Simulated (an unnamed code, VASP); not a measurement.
## InSe: VASP beside the unnamed code

One calculation is typed for both programs; each brings its own data sets. How far apart do they land? The cell is taken from a series of runs on this material, whose earlier steps may have relaxed, scaled, displaced or heated it; both programs get it as it stands.

Calculated with the unnamed code; plane waves, with VASP 6.6.1 beside it; PBEsol.

### 1. The starting structure

The cell holds 4 atoms: 2 In and 2 Se. Its edges and angles: a = 3.876 Å, b = 3.876 Å, c = 34.100 Å, α = 90.0°, β = 90.0°, γ = 120.0°. Vacuum lies along c.

Coordinates:

```cif
data_structure
_symmetry_space_group_name_H-M 'P 1'
_symmetry_Int_Tables_number 1
_cell_length_a 3.8762
_cell_length_b 3.8762
_cell_length_c 34.1000
_cell_angle_alpha 90.000
_cell_angle_beta 90.000
_cell_angle_gamma 120.000
_cell_volume 443.71
loop_
_atom_site_label
_atom_site_type_symbol
_atom_site_fract_x
_atom_site_fract_y
_atom_site_fract_z
_atom_site_occupancy
In1 In 0.33333 0.66667 0.36314 1
In2 In 0.33333 0.66667 0.28202 1
Se3 Se 0.66667 0.33333 0.40271 1
Se4 Se 0.66667 0.33333 0.24245 1
```

### 2. The unnamed code: zone-centre phonons, PBEsol

The unnamed code runs on its PAW soft_1 files.

Second derivatives magnify differences that forces hide, and they need a tight electronic threshold.

File input.yaml:

```yaml
crystal:
  lattice:
    - [3.8762034814, 0.0, 0.0]
    - [-1.9381017407, 3.3568906851, 0.0]
    - [0.0, 0.0, 34.09996]
  atoms:
    - { symbol: In, position: [0.3333333333, 0.6666666667, 0.3631382323] }
    - { symbol: In, position: [0.3333333333, 0.6666666667, 0.2820238148] }
    - { symbol: Se, position: [0.6666666667, 0.3333333333, 0.4027134098] }
    - { symbol: Se, position: [0.6666666667, 0.3333333333, 0.2424486373] }
  periodic: [true, true, false]
kpoints:
  mp_grid: { grid: [9, 9, 1] }
hamiltonian:
  xc: pbesol
  pseudopotentials: { kind: paw, paw: { folder: soft_1 }, xc_functional: pbe }
scf:
  occupations: { method: fixed }
output:
  eigenvalues: true
phonons:
  method: dfpt
```

On the command line:

```console
$ dft run input.yaml --threads 4 --pin off --max-ram 16384MiB --backend cpu --events-out ev --progress --plain --runs-dir out
```

Numbers of over 12 decimals in the logs are rounded to 6 here.

Output:

```text
Warning: crystal.symmetry: narrowed to the stabiliser of the run's FFT grids — unitary ops 12 → 6. A phonons.method: dfpt run fills in the rows of the dynamical matrix that it does not solve by its symmetry operations, which is exact only for operations that map its FFT grids onto themselves: filled in by any other, the frequencies could depend on the order in which like atoms are typed, or, by more than the grids' own error, on where the crystal sits among the grids' points. Excluded: 6 operations. The run can therefore solve more perturbations, solve them on more k-points, or both, and cost more. [rest of the remark cut]
Engine: dft, aarch64-unknown-linux-gnu
Pseudopotentials: kind: paw
Pseudopotential: In, paw, valence charge 13, recommended cutoff 420 eV (normal), soft_1/In.paw
Pseudopotential: Se, paw, valence charge 16, recommended cutoff 420 eV (normal), soft_1/Se.paw
Functional definition: PBEsol
  exchange = pbesol_x
  correlation = pbesol_c
Crystal: 4 atoms, lattice volume = 443.708 Å³
Basis set: ecut = 420 eV, 8729 PW (Γ), exchange–correlation on 54×54×480 points (8 copies of the dense FFT grid, shifted against one another)
Bands: 35, of which v1, the nominal top of the filled ones, is band 29 counted from 1 (28 counted from 0)
Symmetry: 12 space group operations
k-points: 25 of 81 (irreducible under 2 space group operations, time reversal used)
Non-local potential: In, projectors of the file, l = 0: 2, l = 1: 2, l = 2: 2, l = 3: 1
Non-local potential: Se, projectors of the file, l = 0: 2, l = 1: 2, l = 2: 3, l = 3: 1
PAW form: soft (Blöchl's): semilocal exchange-correlation on the pseudo side does not see the compensation charge
PAW frozen core: In, regenerated for the run's functional, and the local potential with it (the file was generated under x = pbe(κ = 0.804, μ = 0.219515), c = pbe(β = 0.066725))
PAW frozen core: Se, regenerated for the run's functional, and the local potential with it (the file was generated under x = pbe(κ = 0.804, μ = 0.219515), c = pbe(β = 0.066725))
PAW one-centre angular grid: In, 590 points (default); XC on 64 Gauss nodes
PAW one-centre angular grid: Se, 590 points (default); XC on 64 Gauss nodes
Initial density: superposition of atomic densities (neutral atoms: chi_scale 0, normalization atom)
Initial wavefunctions: pseudopotential atomic-orbital guess
Functional: x = pbesol(κ = 0.804, μ = 0.123457), c = pbesol(β = 0.046)
iter 1 solved again at ethr=2.98e-3 eV; its pass at ethr=3.10e-3 eV (dr2=1.73e0 eV) is discarded
SCF iter   1: F=—  HF=-21901.672409 eV  |F-HF|=—  |Δ(HF+E_count)|=         —  Δρ=1.48e-2  dr2=1.75e0  ethr=2.98e-3  ⟨swp⟩=1.0  Hψ=4695  notcnv=0  defer=78
preconditioner: auto → Resta (q_TF=auto, 1.944 Å⁻¹)  ε∞=1.6  [insulator: Δε(μ)=2.196 eV  Ē_g=13.722 eV  n_scr=50 (ndim 8)  ℏωp=10.9 eV  f_vac=0.729  ε∞_Penn≈1.6  vacuum switching on, ρ_ref=1.4e-2 e/Å³]
SCF iter   2: F=—  HF=-21901.309867 eV  |F-HF|=—  |Δ(HF+E_count)|=   3.63e-1  Δρ=7.74e-3  dr2=6.87e-1  ethr=2.98e-3  ⟨swp⟩=4.8  Hψ=1733  notcnv=0  defer=100
SCF iter   3: F=—  HF=-21901.225014 eV  |F-HF|=—  |Δ(HF+E_count)|=   8.49e-2  Δρ=4.46e-3  dr2=1.82e-1  ethr=1.18e-3  ⟨swp⟩=4.4  Hψ=1773  notcnv=0  defer=100
SCF iter   4: F=—  HF=-21901.202068 eV  |F-HF|=—  |Δ(HF+E_count)|=   2.29e-2  Δρ=2.01e-3  dr2=2.58e-2  ethr=3.13e-4  ⟨swp⟩=3.0  Hψ=1189  notcnv=0  defer=100
SCF iter   5: F=—  HF=-21901.197756 eV  |F-HF|=—  |Δ(HF+E_count)|=   4.31e-3  Δρ=4.94e-4  dr2=1.47e-3  ethr=4.45e-5  ⟨swp⟩=3.2  Hψ=1373  notcnv=0  defer=100
SCF iter   6: F=—  HF=-21901.197869 eV  |F-HF|=—  |Δ(HF+E_count)|=   1.13e-4  Δρ=1.20e-4  dr2=4.00e-5  ethr=2.53e-6  ⟨swp⟩=3.5  Hψ=1874  notcnv=0  defer=100
SCF iter   7: F=—  HF=-21901.197876 eV  |F-HF|=—  |Δ(HF+E_count)|=   7.51e-6  Δρ=3.47e-5  dr2=2.85e-6  ethr=6.90e-8  ⟨swp⟩=2.8  Hψ=1757  notcnv=0  defer=100
SCF iter   8: F=—  HF=-21901.197917 eV  |F-HF|=—  |Δ(HF+E_count)|=   4.09e-5  Δρ=7.72e-6  dr2=4.89e-7  ethr=4.91e-9  ⟨swp⟩=2.7  Hψ=1693  notcnv=0  defer=100
SCF iter   9: F=—  HF=-21901.197917 eV  |F-HF|=—  |Δ(HF+E_count)|=   2.48e-7  Δρ=3.81e-6  dr2=7.07e-8  ethr=8.43e-10  ⟨swp⟩=3.0  Hψ=1749  notcnv=0  defer=100
SCF iter  10: F=—  HF=-21901.197917 eV  |F-HF|=—  |Δ(HF+E_count)|=   1.30e-8  Δρ=1.85e-6  dr2=1.64e-8  ethr=1.22e-10  ⟨swp⟩=3.0  Hψ=2021  notcnv=0  defer=100
SCF iter  11: F=—  HF=-21901.197917 eV  |F-HF|=—  |Δ(HF+E_count)|=   6.39e-9  Δρ=4.01e-7  dr2=6.68e-10  ethr=2.82e-11  ⟨swp⟩=2.1  Hψ=1609  notcnv=0  defer=100
SCF iter  12: F=—  HF=-21901.197917 eV  |F-HF|=—  |Δ(HF+E_count)|=  2.95e-10  Δρ=9.01e-8  dr2=1.32e-10  ethr=1.00e-12  ⟨swp⟩=25.5  Hψ=8517  notcnv=0
SCF iter  13: F=-21901.197917 eV  HF=-21901.197917 eV  |F-HF|=7.64e-11  |Δ(HF+E_count)|=  8.00e-11  Δρ=2.67e-8  dr2=6.79e-12  ethr=1.00e-12  ⟨swp⟩=7.8  Hψ=4312  notcnv=0
SCF 1 converged in 13 iterations: F = -21901.197917 eV  dr2 = 6.79e-12
  greatest PAW one-centre occupation: 1.000 electrons in one spin orbital (limit 2), on the Se atom at site 3 (counted from 0), in its partial waves of l = 2
DFPT response loops at Γ: preconditioner auto → none (the input reference at scf.mixing.eps_inf says where Resta's filter doesn't serve); β = 0.50; Broyden in place of MSR1
SCF converged after 13 iterations
Free energy (F): -21901.197917 eV
Harris-Foulkes:  -21901.197917 eV  (|F-HF|=7.64e-11)
Internal energy: -21901.197917 eV  (E = F + TS)
E sigma→0 (E₀):  -21901.197917 eV
Fermi energy:    -6.097460 eV
--- Per-component energies (eV) ---
  E_band       = -1635.489500
  E_kinetic    = 660.664890
  E_local      = -146201.271238  (includes V_loc(G=0)·N_el)
  E_nonlocal   = -48.365535
  E_hartree    = 72623.618957
  E_xc         = -452.486623
  E_vxc        = -359.827856  (∫ρ·V_xc dr)
  E_paw        = -12449.121444  (= ΣΔE_a)
  E_vpaw       = -933.927675  (= ΣTr[D̂ρ^β])
  E_aug_tail   = -0.000451  (compensation charges beyond the density's cutoff)
  E_ewald      = 63963.274818
  E_core_change = 2.488711  (= ΣΔE_core)
  E_smearing   = -0.000000  (= −TS)
  E_closure    = -0.000000  (closes the sum)
  Σ components = -21901.197917   (vs F -21901.197917, Δ=0.00e0)
--- Band table (eV; the first three rows and the last of 25) ---
  k-point 0: bands = [... 25 lower, -6.1675, -6.1675, -6.0975, -6.0975, -4.0207, -2.7473, -0.4712, -0.4712, ... 2 higher]
  k-point 1: bands = [... 25 lower, -6.8382, -6.3380, -6.2495, -6.2311, -3.4526, -2.0888, -1.2017 (-1.2017°), -0.3747, ... 2 higher]
  k-point 2: bands = [... 25 lower, -7.7482, -6.7219, -6.5952, -6.1905, -2.9475, -2.7191, -0.9510 (-0.9510°), -0.8490 (-0.8490°), ... 2 higher]
  k-point 24: bands = [... 25 lower, -8.2668, -7.9731, -7.6577, -6.4957, -3.0029, -2.7404, -1.9447, -0.6375, ... 2 higher]
  ° read free of the cell's end (the report's vacuum.weakly_bound_levels)
--- Phonons (Γ-DFPT): 8 representative perturbations + reference, on 25 of 81 k-points (Σ response iterations 31) ---
  ASR residual: 4.787e-5 → 0.000e0 eV/Å²; symmetrization residual: 2.586e-5 eV/Å²
  The last average, over the group as it would stand without the narrowing to the FFT grids, took up to 1.452e-5 eV/Å² of the zone centre's force constants
  ASR residual per site (eV/Å²): 2.14e-5 1.25e-5 1.08e-5 4.79e-5
  Γ frequencies (cm⁻¹): 0.00 0.00 0.00 36.13 36.13 108.45 175.35 175.35 179.03 179.03 212.10 238.03
  non-analytic LO–TO correction: not included (Born effective charges unavailable; polar crystals: no LO–TO splitting at Γ)
```

The job ended after 2 min (4 threads of Arm Neoverse V1, shared host; peak memory 1.8 GiB).

(Continued in part 2 of 3.)

[Lines on the potential files, build, host, timing and source positions are cut from VASP's logs without a mark.]

[Logs are printed without paths, hosts, clocks, repeated set-up lines and the standing remarks that a program may print on its own settings, such as how far it seeks lower states.]

[Hosts, paths, dates, database ids (printed as entryN), source tags and the programs' standing remarks are cut or masked in the printed files.]

[VASP runs that did not converge can be left out without a line of their own.]
